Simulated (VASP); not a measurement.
# SnC2 (Pnnm) in VASP: relaxation of cell and atoms with PBE

Aim: the relaxation of cell and atoms of SnC2 with PBE.

Everything below comes from runs of VASP 6.6.1. Logs are shortened: lines on timing, memory, paths and dates and some standing lists are left out, and cuts for length are marked.

### 1 The cell of the first run

It takes space group Pnnm (No. 58, orthorhombic). The conventional cell has a = 4.988 Å, b = 5.140 Å, c = 3.357 Å, α = 90.00°, β = 90.00°, γ = 90.00°. Sn (site symmetry 2/m) has 6 C at 2.16 to 2.21 Å within 2.9 Å. C (site symmetry m) has 3 Sn at 2.16 to 2.21 Å and 1 C at 2.88 Å within 2.9 Å.

### 2 Relaxation of cell and atoms, PBE

File INCAR:

```
PREC = Accurate
ENCUT = 1300
EDIFF = 1E-7
ISMEAR = 0
SIGMA = 0.1
LREAL = F
LASPH = T
NELM = 120
ALGO = Normal
ISIF = 3
LWAVE = F
LCHARG = F
GGA = PE
IBRION = 2
NSW = 90
EDIFFG = -0.04
GGA_COMPAT = F
NELMIN = 4
```

File KPOINTS:

```
regular mesh
0
Gamma
  4 4 6
```

File POSCAR:

```
SnC2
1.0
    4.9876889098      0.0000000000      0.0000000000
    0.0000000000      5.1395576426      0.0000000000
    0.0000000000      0.0000000000      3.3570983047
Sn C
2 4
Direct
    0.5000000000      0.5000000000      0.5000000000
    0.0000000000      0.0000000000      0.0000000000
    0.2250000000      0.8250000000      0.5000000000
    0.7250000000      0.6750000000      0.0000000000
    0.7750000000      0.1750000000      0.5000000000
    0.2750000000      0.3250000000      0.0000000000
```

Potentials or basis: VASP PAW PBE potentials, release 64 (Sn_d, C_h).

Started as:

```console
cat potpaw_PBE.64/Sn_d/POTCAR potpaw_PBE.64/C_h/POTCAR > POTCAR
mpirun -np 1 vasp_std > vasp.out
```

OUTCAR:

```text
PREC = Accurate
   ENCUT = 1300
   EDIFF = 1E-7
   ISMEAR = 0
   LREAL = F
   LASPH = T
   NELM = 120
   ISIF = 3
   GGA = PE
   IBRION = 2
   NSW = 90
   EDIFFG = -0.04
   NELMIN = 4

 ion  position               nearest neighbor table
   1  0.500  0.500  0.500-   3 2.16   5 2.16   4 2.21   6 2.21   4 2.21   6 2.21
   2  0.000  0.000  0.000-   4 2.16   6 2.16   5 2.21   3 2.21   3 2.21   5 2.21
   3  0.225  0.825  0.500-   1 2.16   2 2.21   2 2.21
   4  0.725  0.675  0.000-   2 2.16   1 2.21   1 2.21
   5  0.775  0.175  0.500-   1 2.16   2 2.21   2 2.21
   6  0.275  0.325  0.000-   2 2.16   1 2.21   1 2.21

  LATTYP: Found a simple orthorhombic cell.
 ALAT       =     3.3570983047
 B/A-ratio  =     1.4857142857
 C/A-ratio  =     1.5309523809

  Lattice vectors:

 A1 = (   0.0000000000,   0.0000000000,   3.3570983047)
 A2 = (   4.9876889098,   0.0000000000,   0.0000000000)
 A3 = (   0.0000000000,   5.1395576426,   0.0000000000)

Analysis of symmetry for initial positions (statically):
=====================================================================
 Subroutine PRICEL returns:
 Original cell was already a primitive cell.

 Routine SETGRP: Setting up the symmetry group for a
 simple orthorhombic supercell.

 Subroutine GETGRP returns: Found  8 space group operations
 (whereof  4 operations were pure point group operations)
 out of a pool of  8 trial point group operations.

The static configuration has the point symmetry C_2h.
 The point group associated with its full space group is D_2h.

Analysis of symmetry for dynamics (positions and initial velocities):
=====================================================================
 Subroutine PRICEL returns:
 Original cell was already a primitive cell.

 Routine SETGRP: Setting up the symmetry group for a
 simple orthorhombic supercell.

 Subroutine GETGRP returns: Found  8 space group operations
 (whereof  4 operations were pure point group operations)
 out of a pool of  8 trial point group operations.

The dynamic configuration has the point symmetry C_2h.
 The point group associated with its full space group is D_2h.

 Subroutine INISYM returns: Found  8 space group operations
 (whereof  4 operations are pure point group operations),
 and found     1 'primitive' translations

----------------------------------------------------------------------------------------

                                     Primitive cell

  volume of cell :      86.0576

  direct lattice vectors                    reciprocal lattice vectors
     4.987688910  0.000000000  0.000000000     0.200493659  0.000000000  0.000000000
     0.000000000  5.139557643  0.000000000     0.000000000  0.194569274  0.000000000
     0.000000000  0.000000000  3.357098305     0.000000000  0.000000000  0.297876294

  length of vectors
     4.987688910  5.139557643  3.357098305     0.200493659  0.194569274  0.297876294

  position of ions in fractional coordinates (direct lattice)
     0.500000000  0.500000000  0.500000000
     0.000000000  0.000000000  0.000000000
     0.225000000  0.825000000  0.500000000
     0.725000000  0.675000000  0.000000000
     0.775000000  0.175000000  0.500000000
     0.275000000  0.325000000  0.000000000

  ion indices of the primitive-cell ions
   primitive index   ion index
                 1           1
                 2           2
                 3           3
                 4           4
                 5           5
                 6           6

----------------------------------------------------------------------------------------

 KPOINTS: regular mesh

Automatic generation of k-mesh.
 Grid dimensions read from file:
 generate k-points for:    4    4    6

 Generating k-lattice:

  Cartesian coordinates                     Fractional coordinates (reciprocal lattice)
     0.050123415  0.000000000  0.000000000     0.250000000  0.000000000  0.000000000
     0.000000000  0.048642319  0.000000000     0.000000000  0.250000000  0.000000000
     0.000000000  0.000000000  0.049646049     0.000000000  0.000000000  0.166666667

  Length of vectors
     0.050123415  0.048642319  0.049646049

  Shift w.r.t. Gamma in fractional coordinates (k-lattice)
     0.000000000  0.000000000  0.000000000

 Subroutine IBZKPT returns following result:
 ===========================================

 Found     36 irreducible k-points:

 Following reciprocal coordinates:
            Coordinates               Weight
  0.000000  0.000000  0.000000      1.000000
  0.250000  0.000000  0.000000      2.000000
  0.500000  0.000000  0.000000      1.000000
  0.000000  0.250000  0.000000      2.000000
  0.250000  0.250000  0.000000      4.000000
  0.500000  0.250000  0.000000      2.000000
[... 16 lines left out ...]
  0.250000  0.250000  0.333333      8.000000
  0.500000  0.250000  0.333333      4.000000
 [... further k-points ...]
   k-points           NKPTS =     36   k-points in BZ     NKDIM =     36   number of bands    NBANDS=     26
   number of dos      NEDOS =    301   number of ions     NIONS =      6
   total plane-waves  NPLWV = 144000
   dimension x,y,z NGX =    60 NGY =   60 NGZ =   40
   dimension x,y,z NGXF=   120 NGYF=  120 NGZF=   80
   ions per type =               2   4
   NGX,Y,Z   is equivalent  to a cutoff of  20.00, 19.41, 19.81 a.u.
   NGXF,Y,Z  is equivalent  to a cutoff of  40.00, 38.82, 39.62 a.u.
 SYSTEM =  unknown system
   PREC   = accura    normal or accurate (medium, high low for compatibility)
   ISTART =      0    job   : 0-new  1-cont  2-samecut
   ICHARG =      2    charge: 1-file 2-atom 10-const
   ISPIN  =      1    spin polarized calculation?
   LNONCOLLINEAR =      F non collinear calculations
   LSORBIT =      F    spin-orbit coupling
   LASPH  =      T    aspherical Exc in radial PAW
   ENCUT  = 1300.0 eV  95.55 Ry    9.77 a.u.  14.66 15.11  9.87*2*pi/ulx,y,z
   NELM   =    120;   NELMIN=  4; NELMDL= -5     # of ELM steps
   EDIFF  = 0.1E-06   stopping-criterion for ELM
   LREAL  =      F    real-space projection
   EDIFFG = -.4E-01   stopping-criterion for IOM
   NSW    =     90    number of steps for IOM
   IBRION =      2    ionic relax: 0-MD 1-quasi-New 2-CG
   NFREE  =      1    steps in history (QN), initial steepest desc. (CG)
   ISIF   =      3    stress and relaxation
   ISYM   =      2    0-nonsym 1-usesym 2-fastsym
   POTIM  = 0.5000    time-step for ionic-motion
   TEBEG  =    0.0;   TEEND  =   0.0 temperature during run
   PSTRESS=    0.0 pullay stress
   NELECT =      44.0000    total number of electrons
   NUPDOWN=      -1.0000    fix difference up-down
   EMIN   =  10.00;   EMAX   =-10.00  energy-range for DOS
   EFERMI =   0.00;   METHOD = LEGACY
   ISMEAR =     0;   SIGMA  =   0.10  broadening in eV -4-tet -1-fermi 0-gaus
   EFERMI_NEDOS =   21; number of points for ismear=-14 and -15
   IALGO  =     38    algorithm
   IMIX   =      4    mixing-type and parameters
     AMIX     =   0.40;   BMIX     =  1.00
     AMIX_MAG =   1.60;   BMIX_MAG =  1.00
  volume/ion in A,a.u.               =      14.34        96.79
  Fermi-wavevector in a.u.,A,eV,Ry     =   1.309069  2.473782 23.315796  1.713663
  Thomas-Fermi vector in A             =   2.439693
   LORBIT       =      0    0 simple, 1 ext, 2 COOP (PROOUT), +10 PAW based schemes
   GGA     = PE    functional components
   LHFCALC =     F    Hartree Fock is set to
   AEXX    =    0.0000 exact exchange contribution
   IVDW    =     0    specifies the selected vdW correction
   LEPSILON=     F    determine dielectric tensor
   LRPA    =     F    only Hartree local field effects (RPA)
 conjugate gradient relaxation of ions
 non-spin polarized calculation
 Gauss-broadening in eV      SIGMA  =   0.10
  energy-cutoff  :     1300.00
  volume of cell :       86.06
 maximum number of plane-waves:      9184
 NGX is ok and might be reduce to    60

--------------------------------------- Ionic step        1  -------------------------------------------

 number of electron      44.0000002 magnetization

 Free energy of the ion-electron system (eV)
  ---------------------------------------------------
  ext. energy  EPLUGINS =         0.00000000
  ---------------------------------------------------
  free energy    TOTEN  =       -28.03952558 eV

  energy without entropy =      -28.02197097  energy(sigma->0) =      -28.03074827

------------------------ aborting loop because EDIFF is reached ----------------------------------------

  FORCE on cell =-STRESS in cart. coord.  units (eV):
  Direction    XX          YY          ZZ          XY          YZ          ZX
  --------------------------------------------------------------------------------------
  -------------------------------------------------------------------------------------
  Total        3.1556177      4.7492083      8.0109408     -0.0000000      0.0000000      0.0000000
  in kB       58.7497209     88.4183987    149.1437109     -0.0000000      0.0000000      0.0000000
  external PRESSURE =      98.7706102 kB  Pullay stress =       0.0000000 kB
[... 101 lines left out ...]
  FREE ENERGIE OF THE ION-ELECTRON SYSTEM (eV)
  ---------------------------------------------------
  free  energy   TOTEN  =       -28.2865619983 eV

  energy  without entropy=      -28.2692617397  energy(sigma->0) =      -28.27791187

 E-fermi :  10.7223     XC(G=0): -11.9151

 val. band max:       10.6868200484   @ k =   0.5000   0.0000   0.1667
 cond. band min:      10.7346438284   @ k =   0.0000   0.2500   0.1667
 fundamental gap:      0.0478237801
 Fermi energy:        10.7222752360

 k-point     1 :       0.0000    0.0000    0.0000
  band No.  band energies     occupation
      1     -11.6839      2.00000
      2     -11.6663      2.00000
      3     -11.5015      2.00000
      4     -11.3348      2.00000
      5     -11.3130      2.00000
      6     -11.2127      2.00000
[... 685 lines left out ...]
     25      12.3492      0.00000
     26      12.3492      0.00000

 [... further k-points ...]

[... ionic steps 4 to 40 ...]

--------------------------------------- Ionic step       41  -------------------------------------------

 number of electron      43.9999985 magnetization

------------------------ aborting loop because EDIFF is reached ----------------------------------------
[... 75 lines left out ...]
--------------------------------------- Ionic step       43  -------------------------------------------

 number of electron      43.9999986 magnetization

 Free energy of the ion-electron system (eV)
  ---------------------------------------------------
  ext. energy  EPLUGINS =         0.00000000
  ---------------------------------------------------
  free energy    TOTEN  =       -37.88385541 eV

  energy without entropy =      -37.87281960  energy(sigma->0) =      -37.87833751

 E-fermi :   7.6481     XC(G=0): -10.6319

 val. band max:        7.6364974929   @ k =   0.5000   0.2500   0.5000
 cond. band min:       7.6542501599   @ k =   0.2500   0.2500   0.3333
 fundamental gap:      0.0177526671
 Fermi energy:         7.6481071974

 k-point     1 :       0.0000    0.0000    0.0000
  band No.  band energies     occupation
      1     -15.0248      2.00000
      2     -15.0228      2.00000
      3     -14.4672      2.00000
      4     -14.4446      2.00000
      5     -14.4275      2.00000
      6     -14.4154      2.00000
[... 685 lines left out ...]
     25       7.8507      0.00416
     26       7.8507      0.00416

 [... further k-points ...]

------------------------ aborting loop because EDIFF is reached ----------------------------------------

  FORCE on cell =-STRESS in cart. coord.  units (eV):
  Direction    XX          YY          ZZ          XY          YZ          ZX
  --------------------------------------------------------------------------------------
  -------------------------------------------------------------------------------------
  Total        0.0245785      0.0732439      0.0507556      0.0000000      0.0000000      0.0000000
  in kB        0.4508728      1.3436004      0.9310702      0.0000000      0.0000000      0.0000000
  external PRESSURE =       0.9085145 kB  Pullay stress =       0.0000000 kB
[... 21 lines left out ...]
  FREE ENERGIE OF THE ION-ELECTRON SYSTEM (eV)
  ---------------------------------------------------
  free  energy   TOTEN  =       -37.8838554144 eV

  energy  without entropy=      -37.8728196047  energy(sigma->0) =      -37.87833751

 reached required accuracy - stopping structural energy minimisation
```

Wall time 64 min (1 thread of Intel Xeon 6975P-C (Granite Rapids), shared host); peak memory 0.56 GiB.

Results:

```yaml
Free_energy: -37.8839 eV
Relaxed_volume: 14.56 Å³/atom
Relaxed_cell: a = 2.631 Å, b = 6.029 Å, c = 5.506 Å, α = 90.00°, β = 90.00°, γ = 90.00°
Space_group_after_relaxing_to_0.1_Å: Pnnm (No. 58)
Energy_gained_by_relaxing: 1640.7 meV/atom
Ionic_steps: 43
Pressure_after_relaxing: 0.1 GPa
Largest_force_after_relaxing: 0.014 eV/Å
```

Forces on the atoms (eV/Å):
```
Sn   0.000  0.000  0.000
Sn   0.000  0.000  0.000
C   -0.014  0.001  0.000
C   -0.014 -0.001  0.000
C    0.014 -0.001  0.000
C    0.014  0.001  0.000
```

Step by step:
```
step  energy change (eV)  largest force (eV/Å)  pressure (GPa)  volume (Å³)
   1              0.0000                0.3937            9.88        86.06
   3             -0.2470                0.3524           -0.83        93.33
   5             -0.3859                0.4178           -0.68        91.78
   7             -1.9671                1.1254           -5.28        82.06
   9             -3.0853                0.6372           -6.58        78.57
  11             -5.4039                6.4125           27.21        66.53
  13             -5.4519                4.9980           20.01        67.54
  15             -6.7823                2.7772            8.78        69.68
  17             -8.2448                2.4008           -3.60        79.18
  19             -8.7198                2.2484           -0.84        77.25
  21             -9.0626                3.0269            5.43        77.13
  23             -9.4508                1.2605            6.34        78.89
  25             -9.6701                1.1681           -0.44        81.87
  27             -9.7456                1.1204            1.24        82.80
  29             -9.7881                0.4131            2.05        82.96
  31             -9.8238                0.3157            1.61        84.77
  33             -9.8381                0.0933           -0.67        86.80
  35             -9.8413                0.1739            0.13        86.93
  37             -9.8425                0.0438            0.27        86.98
  39             -9.8433                0.0733            0.04        87.12
  41             -9.8441                0.0165           -0.13        87.33
  43             -9.8443                0.0141            0.09        87.34
```

Final structure:
```
Sn C
1.0
     2.63140    0.00000    0.00000
     0.00000    6.02857    0.00000
     0.00000    0.00000    5.50568
Sn C
2 4
Direct
  0.50000 0.50000 0.50000
  0.00000 0.00000 0.00000
  0.25324 0.96429 0.50000
  0.75324 0.53571 0.00000
  0.74676 0.03571 0.50000
  0.24676 0.46429 0.00000
```

Levels at points of the mesh, in eV from the Fermi level:
```
           k point  band 20  band 21  band 22  band 23  band 24  band 25
(0.00, 0.00, 0.00)    -6.12     1.35     1.43     2.13     2.47     2.66
(0.50, 0.00, 0.00)    -2.87    -2.67    -2.67    -1.56    -1.56    -1.35
(0.00, 0.50, 0.00)    -5.16    -1.48    -1.48     1.85     1.85     5.67
(0.50, 0.50, 0.00)    -2.51    -1.77    -1.77    -1.16    -1.16    -0.58
(0.00, 0.00, 0.50)    -4.56    -0.72    -0.72     0.80     0.80     4.45
(0.50, 0.00, 0.50)    -2.75    -2.06    -2.06    -0.13    -0.13     0.82
(0.00, 0.50, 0.50)    -3.98    -2.42    -2.42    -0.14    -0.14     5.76
(0.50, 0.50, 0.50)    -1.73    -1.70    -1.70     0.13     0.13     1.26
```

Caveat: the highest band isn't always empty, so the run may have too few bands; a cell axis changed by over 15 % at a fixed basis, so the end point is rough; spin-orbit coupling is left out, which moves the levels of the heavy elements.

A closer look at the VASP input:

There is a warning in the output of the VASP run above:

```
Your highest band is occupied at some k-points! Unless you are
performing a calculation for an insulator or semiconductor, without
unoccupied bands, you have included TOO FEW BANDS!! Please increase
the parameter NBANDS in file INCAR to ensure that the highest band
is unoccupied at all k-points. It is always recommended to include
a few unoccupied bands to accelerate the convergence of
molecular-dynamics runs (even for insulators or semiconductors),
since the presence of unoccupied bands improves wavefunction
prediction and helps to suppress 'band-crossings'.
```

With 26 bands the highest one wasn't always empty. A run without an empty band can't tell whether further states should be occupied, and if they should, its results are off.

The run was repeated with this line in the INCAR, all else as before:

```
NBANDS = 37
```

The warning no longer appears.

|  | first run | second run |
| --- | --- | --- |
| energy per atom, σ → 0 (eV) | -6.3131 | -6.3131 |
| relaxed volume per atom (Å³) | 14.56 | 14.55 |
| relaxed length of the first cell vector (Å) | 2.631 | 2.631 |
| relaxed length of the second cell vector (Å) | 6.029 | 6.028 |
| relaxed length of the third cell vector (Å) | 5.506 | 5.507 |

Here the values hardly move, which could only be known by checking.

Both runs used VASP 6.6.1, the later one in a build with local bug fixes. The second took 115 min on one core of an Intel Xeon 6975P-C, on a shared host.
